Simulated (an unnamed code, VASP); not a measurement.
**SrNi2As2 in two plane-wave programs**

Aim: how closely do two programs agree when they are given the same cell, functional and k mesh? The structure shown comes from an earlier run, which isn't shown and may have moved the atoms alone.

Program: the unnamed code. Level of theory: plane waves, with VASP 6.6.1 beside it; PBEsol. Results are calculated unless marked as measured.

**1. The structure**

Symmetry: I4/mmm, No. 139, tetragonal system. Conventional cell: a = 4.413 Å, b = 4.413 Å, c = 9.090 Å, α = 90.00°, β = 90.00°, γ = 90.00°. Sr has 8 Ni at 3.17 Å and 10 As at 3.30 to 3.36 Å nearest. Ni has 4 As at 2.43 Å and 4 Ni at 3.12 Å and 4 Sr at 3.17 Å nearest. Nearest to As lie 4 Ni at 2.43 Å and 1 As at 2.50 Å and 5 Sr at 3.30 to 3.36 Å. Farther neighbours are not listed.

**2. The unnamed code: elastic constants, PBEsol**

The unnamed code runs on its default PAW (the set named soft_2) files.

Elastic constants are differences of stresses under small strains, so they test the stress and the mesh.

The input, input.yaml:

```yaml
crystal:
  lattice:
    - [-2.2065967405, 2.2065967405, 4.545052134]
    - [2.2065967405, -2.2065967405, 4.545052134]
    - [2.2065967405, 2.2065967405, -4.545052134]
  atoms:
    - { symbol: Sr, position: [0.0, 0.0, 0.0] }
    - { symbol: Ni, position: [0.75, 0.25, 0.5] }
    - { symbol: Ni, position: [0.25, 0.75, 0.5] }
    - { symbol: As, position: [0.6374455268, 0.6374455268, 0.0] }
    - { symbol: As, position: [0.3625544732, 0.3625544732, 0.0] }
kpoints:
  mp_grid: { grid: [1, 1, 1] }
hamiltonian:
  xc: pbesol
scf:
  occupations: { method: gaussian, width: 0.1 }
output:
  forces: true
  stress: true
  eigenvalues: true
elastic:
  mode: relaxed_ion
  stencil: two_point
```

Started as:

```
$ dft run input.yaml --threads 8 --pin off --max-ram 16384MiB --backend cpu --events-out ev --progress --plain --runs-dir out
```

Numbers of over 12 decimals in the logs are rounded to 6 here.

What it wrote:

```text
Engine: dft, aarch64-unknown-linux-gnu
Pseudopotentials: kind: paw
Pseudopotential: Sr, paw, valence charge 10, recommended cutoff 420 eV (normal), Sr.paw
Pseudopotential: Ni, paw, valence charge 18, recommended cutoff 420 eV (normal), Ni.paw
Pseudopotential: As, paw, valence charge 15, recommended cutoff 420 eV (normal), As.paw
Functional definition: PBEsol
  exchange = pbesol_x
  correlation = pbesol_c
Crystal: 5 atoms, lattice volume = 88.521 Å³
Basis set: ecut = 420 eV, 1751 PW (Γ), exchange–correlation on 80×80×80 points (8 copies of the dense FFT grid, shifted against one another)
Bands: 46, of which v1, the nominal top of the filled ones, is band 38 counted from 1 (37 counted from 0)
Symmetry: 16 space group operations
Space group: I4/mmm (ITA 139), of the structure as read, at distance tolerance 4.5e-5 Å
k-points: 1
Non-local potential: Sr, projectors of the file, l = 0: 3, l = 1: 2, l = 2: 2
Non-local potential: Ni, projectors of the file, l = 0: 3, l = 1: 2, l = 2: 3, l = 3: 1
Non-local potential: As, projectors of the file, l = 0: 2, l = 1: 2, l = 2: 3, l = 3: 1
PAW form: soft (Blöchl's): semilocal exchange-correlation on the pseudo side does not see the compensation charge
PAW frozen core: Sr, regenerated for the run's functional, and the local potential with it (the file was generated under x = pbe(κ = 0.804, μ = 0.219515), c = pbe(β = 0.066725))
PAW frozen core: Ni, regenerated for the run's functional, and the local potential with it (the file was generated under x = pbe(κ = 0.804, μ = 0.219515), c = pbe(β = 0.066725))
PAW frozen core: As, regenerated for the run's functional, and the local potential with it (the file was generated under x = pbe(κ = 0.804, μ = 0.219515), c = pbe(β = 0.066725))
PAW one-centre angular grid: Sr, 110 points (default); XC on 64 Gauss nodes
PAW one-centre angular grid: Ni, 590 points (default); XC on 64 Gauss nodes
PAW one-centre angular grid: As, 590 points (default); XC on 64 Gauss nodes
Initial density: superposition of atomic densities (neutral atoms: chi_scale 0, normalization atom), corrected by the library's trained network
Initial wavefunctions: pseudopotential atomic-orbital guess
Functional: x = pbesol(κ = 0.804, μ = 0.123457), c = pbesol(β = 0.046)
SCF iter   1: F=—  HF=-24727.164482 eV  |F-HF|=—  |Δ(HF+E_count)|=         —  Δρ=4.11e-2  dr2=1.33e0  ethr=1.77e-3  ⟨swp⟩=7.0  Hψ=204  notcnv=0
preconditioner: auto → Resta (q_TF=auto, 2.660 Å⁻¹)  ε∞=8.9  [insulator: Δε(μ)=1.317 eV  Ē_g=8.636 eV  σ=0.100 eV  W_gap=0.60  n_scr=30 (ndim 8)  ℏωp=24.3 eV  f_vac=0.000  D(μ)=29.61/eV (n_scr^D=718)  ε∞_Penn≈8.9]
SCF iter   2: F=—  HF=-24727.000032 eV  |F-HF|=—  |Δ(HF+E_count)|=   1.64e-1  Δρ=1.88e-2  dr2=3.56e-1  ethr=1.75e-3  ⟨swp⟩=2.0  Hψ=56  notcnv=0  defer=2
SCF iter   3: F=—  HF=-24726.942619 eV  |F-HF|=—  |Δ(HF+E_count)|=   5.74e-2  Δρ=1.30e-2  dr2=1.46e-1  ethr=4.69e-4  ⟨swp⟩=3.0  Hψ=62  notcnv=0  defer=2
SCF iter   4: F=—  HF=-24726.936675 eV  |F-HF|=—  |Δ(HF+E_count)|=   5.94e-3  Δρ=3.86e-3  dr2=1.34e-2  ethr=1.92e-4  ⟨swp⟩=1.0  Hψ=54  notcnv=0  defer=2
SCF iter   5: F=—  HF=-24726.935510 eV  |F-HF|=—  |Δ(HF+E_count)|=   1.17e-3  Δρ=1.03e-3  dr2=1.05e-3  ethr=1.76e-5  ⟨swp⟩=2.0  Hψ=45  notcnv=0  defer=2
SCF iter   6: F=—  HF=-24726.935522 eV  |F-HF|=—  |Δ(HF+E_count)|=   1.24e-5  Δρ=6.42e-4  dr2=4.68e-4  ethr=1.38e-6  ⟨swp⟩=2.0  Hψ=46  notcnv=0  defer=2
SCF iter   7: F=—  HF=-24726.935512 eV  |F-HF|=—  |Δ(HF+E_count)|=   1.03e-5  Δρ=3.46e-4  dr2=1.23e-4  ethr=6.15e-7  ⟨swp⟩=1.0  Hψ=44  notcnv=0  defer=2
SCF iter   8: F=—  HF=-24726.935514 eV  |F-HF|=—  |Δ(HF+E_count)|=   2.60e-6  Δρ=1.24e-4  dr2=1.48e-5  ethr=1.62e-7  ⟨swp⟩=1.0  Hψ=44  notcnv=0  defer=2
SCF iter   9: F=—  HF=-24726.935563 eV  |F-HF|=—  |Δ(HF+E_count)|=   4.87e-5  Δρ=3.23e-5  dr2=1.12e-6  ethr=1.94e-8  ⟨swp⟩=2.0  Hψ=54  notcnv=0  defer=2
SCF iter  10: F=—  HF=-24726.935567 eV  |F-HF|=—  |Δ(HF+E_count)|=   3.90e-6  Δρ=4.62e-6  dr2=1.46e-8  ethr=1.47e-9  ⟨swp⟩=2.0  Hψ=75  notcnv=0  defer=2
SCF iter  11: F=—  HF=-24726.935567 eV  |F-HF|=—  |Δ(HF+E_count)|=   3.50e-9  Δρ=3.67e-6  dr2=1.28e-8  ethr=1.93e-11  ⟨swp⟩=2.0  Hψ=62  notcnv=0  defer=2
SCF iter  12: F=—  HF=-24726.935567 eV  |F-HF|=—  |Δ(HF+E_count)|=  1.93e-10  Δρ=2.67e-7  dr2=5.85e-11  ethr=1.69e-11  ⟨swp⟩=1.0  Hψ=44  notcnv=0  defer=2
SCF iter  13: F=—  HF=-24726.935567 eV  |F-HF|=—  |Δ(HF+E_count)|=  3.27e-11  Δρ=1.79e-7  dr2=2.92e-11  ethr=7.70e-14 (applied; sched 1.00e-12)  ⟨swp⟩=2.0  Hψ=84  notcnv=0  defer=2
SCF iter  14: F=—  HF=-24726.935567 eV  |F-HF|=—  |Δ(HF+E_count)|=  7.28e-12  Δρ=1.53e-8  dr2=1.88e-13  ethr=3.85e-14 (applied; sched 1.00e-12)  ⟨swp⟩=1.0  Hψ=44  notcnv=0  defer=2
SCF iter  15: F=-24726.935567 eV  HF=-24726.935567 eV  |F-HF|=7.28e-12  |Δ(HF+E_count)|=    0.00e0  Δρ=4.14e-9  dr2=1.51e-14  ethr=1.00e-12  ⟨swp⟩=11.0  Hψ=222  notcnv=0
[...]
iter 5 did not close the SCF: its close was put off for the readings that it lacked (scf_convergence_deferred on its scf_iter line)
SCF iter   5: F=-24726.935644 eV  HF=-24726.935644 eV  |F-HF|=3.64e-12  |Δ(HF+E_count)|=  3.64e-12  Δρ=2.12e-9  dr2=2.90e-15  ethr=1.32e-16 (applied; sched 1.00e-12)  ⟨swp⟩=1.0  Hψ=46  notcnv=0
[...]
WARN: C44 and the rest of its column (C14 to C64, from strain 23), every constant that the crystal's symmetry builds from them, which can be the whole tensor where fewer than six strains are applied, and every modulus and the stability verdict built on them may be wrong in sign or size. Seen: in the pair of strain-23 cells at ±0.0020; in the cell at −0.0020 the ions' relaxation parts from the harmonic prediction from its forces and displacements by 26603 %; the limit at this strain's size is 2.00 %. Do: rerun the whole batch at denser k-point meshes (`kpoints.mp_grid`) until the constants change by less than you need. [rest of the remark cut]
SCF converged after 11 iterations
Free energy (F): -24726.935567 eV
Harris-Foulkes:  -24726.935567 eV  (|F-HF|=3.64e-12)
Internal energy: -24726.790091 eV  (E = F + TS)
E sigma→0 (E₀):  -24726.862829 eV
Entropy (-TS):   -0.145476 eV (-29.095 meV/atom)
Fermi energy:    13.435388 eV
--- Per-component energies (eV) ---
  E_band       = -1170.242572
  E_kinetic    = 1028.532689
  E_local      = -13054.346218  (includes V_loc(G=0)·N_el)
  E_nonlocal   = 155.733432
  E_hartree    = 5946.837561
  E_xc         = -498.370608
  E_vxc        = -539.371248  (∫ρ·V_xc dr)
  E_paw        = -9435.914581  (= ΣΔE_a)
  E_vpaw       = -654.467226  (= ΣTr[D̂ρ^β])
  E_aug_tail   = 0.000907  (compensation charges beyond the density's cutoff)
  E_ewald      = -8871.725056
  E_core_change = 2.461782  (= ΣΔE_core)
  E_smearing   = -0.145476  (= −TS)
  E_closure    = -0.000000  (closes the sum)
  Σ components = -24726.935567   (vs F -24726.935567, Δ=0.00e0)
--- Forces (eV/Å), atoms counted from 1 ---
  atom   1  Sr    -0.00000000     0.00000000     0.00000000
  atom   2  Ni    -0.00000000     0.00000000     0.00000000
  atom   3  Ni    -0.00000000    -0.00000000     0.00000000
  atom   4  As    -0.00000000     0.00000000    -0.00000006
  atom   5  As    -0.00000000    -0.00000000     0.00000006
  max |Σ_I F_I| component: 3.45e-27 eV/Å
--- Stress (GPa, compression-positive) ---
        0.012942       0.000000       0.000000
        0.000000       0.012942       0.000000
        0.000000       0.000000       0.018714
  P = ⅓ Tr σ = 0.0149 GPa (0.149 kbar)
--- Band table (eV) ---
  k-point 0: bands = [... 34 lower, 11.4359, 11.5363, 12.0920, 13.4501, 13.4501, 13.5044, 15.0032, 15.3657, ... 4 higher]
--- Elastic constants: 4 strain directions × 2 members + reference (group order 16) ---
  dense FFT box of the reference and of every strained cell: 40×40×40
  strains applied: 11, 33, 23, 12; error gains: componentwise 1.00 (the most a stress slope's error grows in a printed constant), spectral 1.41 (1 for all six strains in a standard setting)
  reference relaxed by the batch: 3 steps; max|allowed force component| 8.00e-4 eV/Å at the deck's positions, 4.86e-9 at the last accepted step, 5.73e-8 by the solve of record
  largest displacement 4.2e-5 Å; the constants are those of the deck's cell at these positions:
  atoms:
    - { symbol: Sr, position: [0, 0, 0] }
    - { symbol: Ni, position: [0.75, 0.250000, 0.5] }
    - { symbol: Ni, position: [0.250000, 0.75, 0.5] }
    - { symbol: As, position: [0.637441, 0.637441, 0] }
    - { symbol: As, position: [0.362559, 0.362559, 0] }
  C = ∂σ_k/∂η_j (tension-positive GPa; Voigt order 11 22 33 23 13 12):
        86.615     42.057     59.317      0.000      0.000     -0.000
        42.057     86.615     59.317     -0.000      0.000     -0.000
        59.245     59.245    169.192      0.000      0.000     -0.000
         0.000      0.000      0.000   1557.271      0.000      0.000
         0.000      0.000     -0.000      0.000   1557.271      0.000
         0.000     -0.000     -0.000      0.000      0.000    -70.005
  reference stress σ⁰ (GPa):     -0.013     -0.013     -0.019     -0.000     -0.000     -0.000
  C* (energy form; C + prestress term) asymmetry max|C*_kj − C*_jk| = 7.711e-2 GPa — a small one proves nothing (zero by symmetry where the batch's group is 432, −43m or m−3m); a large one is finite-difference/SCF noise where every solve meets its electron count
  moduli (Voigt/Reuss/Hill, GPa): K = 73.74/64.11/68.93   G = 621.03/80.78/350.90   E = 390.33   ν = -0.444
  mechanically stable: NO (min eigenvalue of sym C = -70.00 GPa)
  the stresses are not corrected for the forces that the relaxations left standing (`elastic.f_tol`)
  strain η (Voigt 11):  stress-route row diagonal C_11 = 86.62 GPa, energy-path curvature d²(F+E_count+ΔE)/dδ²/Ω₀ = 87.36 GPa
         δ    σ_11 (GPa)             F (eV)   n_scf  n_hpsi   n_pw
    -2.000e-3      -0.1888      -24726.9354985       7     614   1751   relax 4 steps, max|allowed force component| 1.49e-5 eV/Å
     2.000e-3       0.1576      -24726.9354428       6     550   1751   relax 3 steps, max|allowed force component| 3.14e-8 eV/Å
  strain η (Voigt 33):  stress-route row diagonal C_33 = 169.19 GPa, energy-path curvature d²(F+E_count+ΔE)/dδ²/Ω₀ = 169.85 GPa
         δ    σ_33 (GPa)             F (eV)   n_scf  n_hpsi   n_pw
    -2.000e-3      -0.3591      -24726.9353974       7     618   1751   relax 2 steps, max|allowed force component| 4.95e-6 eV/Å
     2.000e-3       0.3177      -24726.9353618       7     596   1751   relax 3 steps, max|allowed force component| 2.14e-9 eV/Å
  strain η (Voigt 23):  stress-route row diagonal C_44 = 1557.27 GPa, energy-path curvature d²(F+E_count+ΔE)/dδ²/Ω₀ = -1438460.27 GPa
         δ    σ_23 (GPa)             F (eV)   n_scf  n_hpsi   n_pw
    -2.000e-3      -3.1145      -24728.5253369       3     503   1751   relax 14 steps, max|allowed force component| 1.15e-5 eV/Å
     2.000e-3       3.1145      -24728.5253369       3     505   1751   relax 14 steps, max|allowed force component| 1.14e-5 eV/Å
  strain η (Voigt 12):  stress-route row diagonal C_66 = -70.00 GPa, energy-path curvature d²(F+E_count+ΔE)/dδ²/Ω₀ = -69.62 GPa
         δ    σ_12 (GPa)             F (eV)   n_scf  n_hpsi   n_pw
    -2.000e-3       0.1400      -24726.9356441       7     604   1751   relax 2 steps, max|allowed force component| 2.57e-5 eV/Å
     2.000e-3      -0.1400      -24726.9356441       7     603   1751   relax 2 steps, max|allowed force component| 2.57e-5 eV/Å
```

Wall time 19 s (8 threads of Arm Neoverse V1, shared host); peak memory 0.38 GiB.

In the SCF lines HF is the Harris–Foulkes energy and dr2 the Hartree energy of the density residual, in eV; the loop may stop once dr2 is under the threshold and the program's other checks hold. Hψ counts applications of the Hamiltonian.

**A fault in the set-up: too coarse a k mesh for elastic constants**

The run discussed here is from a later part, so its input isn't shown above.

The elastic constants of VASP's elastic run of SrNi2As2 at PBEsol with Sr_sv + Ni + As come from the Γ point alone. They are small differences of stresses, which magnify any error of sampling. Where there is no gap, a strain also moves states across the Fermi level, and with few k points each crossing weighs heavily, so the shear constants above all can be far off. VASP doesn't warn of that. The tensor has a negative eigenvalue, which would make the crystal mechanically unstable.

Below, "first run" is VASP's elastic run of SrNi2As2 at PBEsol with Sr_sv + Ni + As. The reruns have denser meshes. The cell needs mending first: a single point on a 14×14×14 mesh shows a stress of up to 9.2 GPa on it. It is relaxed there (ISIF = 3, after a rough start on 6×6×6; on 8 to 32 ranks, 3 runs), which takes its volume from 17.70 to 17.18 Å³ an atom, and the series runs on that cell. The relaxation frees the cell's shape and the atoms too, within their symmetry. So the new constants are those of the relaxed structure (space group No. 139), which lies 0.108 eV an atom below the first run's on that mesh, and needn't be the material's lowest. Changes from the first run's INCAR to the rerun's:

```diff
+KPAR = 2
```

The rerun's KPOINTS:

```
Automatic mesh
0
Gamma
16 16 16
0 0 0
```

KPAR sets how the ranks divide the work, and VASP may round the number of bands up to suit it. The runs side by side:

| run | k mesh | volume (Å³/atom) | C11 (GPa) | C33 (GPa) | C44 (GPa) | C66 (GPa) |
| --- | --- | --- | --- | --- | --- | --- |
| first run | 1×1×1 | 17.70 | 88.8 | 172.0 | 28.2 | -66.4 |
| the same again | 1×1×1 | 17.70 | 88.8 | 172.0 | 28.1 | -66.4 |
| test | 10×10×10 | 17.18 | 185.2 | 99.0 | 62.1 | 31.4 |
| test | 14×14×14 | 17.18 | 185.0 | 98.2 | 61.7 | 33.2 |
| rerun | 16×16×16 | 17.18 | 184.9 | 97.9 | 61.1 | 32.8 |

The last three rows agree within 1.8 GPa, though the series still drifts, so more may remain. The first run was on 2 MPI ranks of Intel Xeon Platinum 8488C (Sapphire Rapids), shared host. The later ones used another build of VASP 6.6.1, on AMD EPYC (Zen 3 and Zen 4) in virtual machines on shared hosts.

C11 goes from 88.8 to 184.9 GPa, C33 goes from 172.0 to 97.9 GPa (-43.1 %), C44 goes from 28.2 to 61.1 GPa and C66 goes from -66.4 to 32.8 GPa. The rerun's tensor has no negative eigenvalue, but the run finds an imaginary optical mode (-15 cm⁻¹), so this structure isn't shown to be stable. The first constants, modes and cell are no properties of SrNi2As2. The unnamed code's run of that pair had the same setting and wasn't repeated, so the pair only shows how the two programs differ on such a set-up.

(Part 1 of 3 ends here.)

[Lines on the potential files, build, host, timing and source positions are cut from VASP's logs without a mark.]

[Logs are printed without paths, hosts, clocks, repeated set-up lines and the standing remarks that a program may print on its own settings, such as how far it seeks lower states.]

[Hosts, paths, dates, database ids (printed as entryN), source tags and the programs' standing remarks are cut or masked in the printed files.]

[VASP runs that did not converge can be left out without a line of their own.]
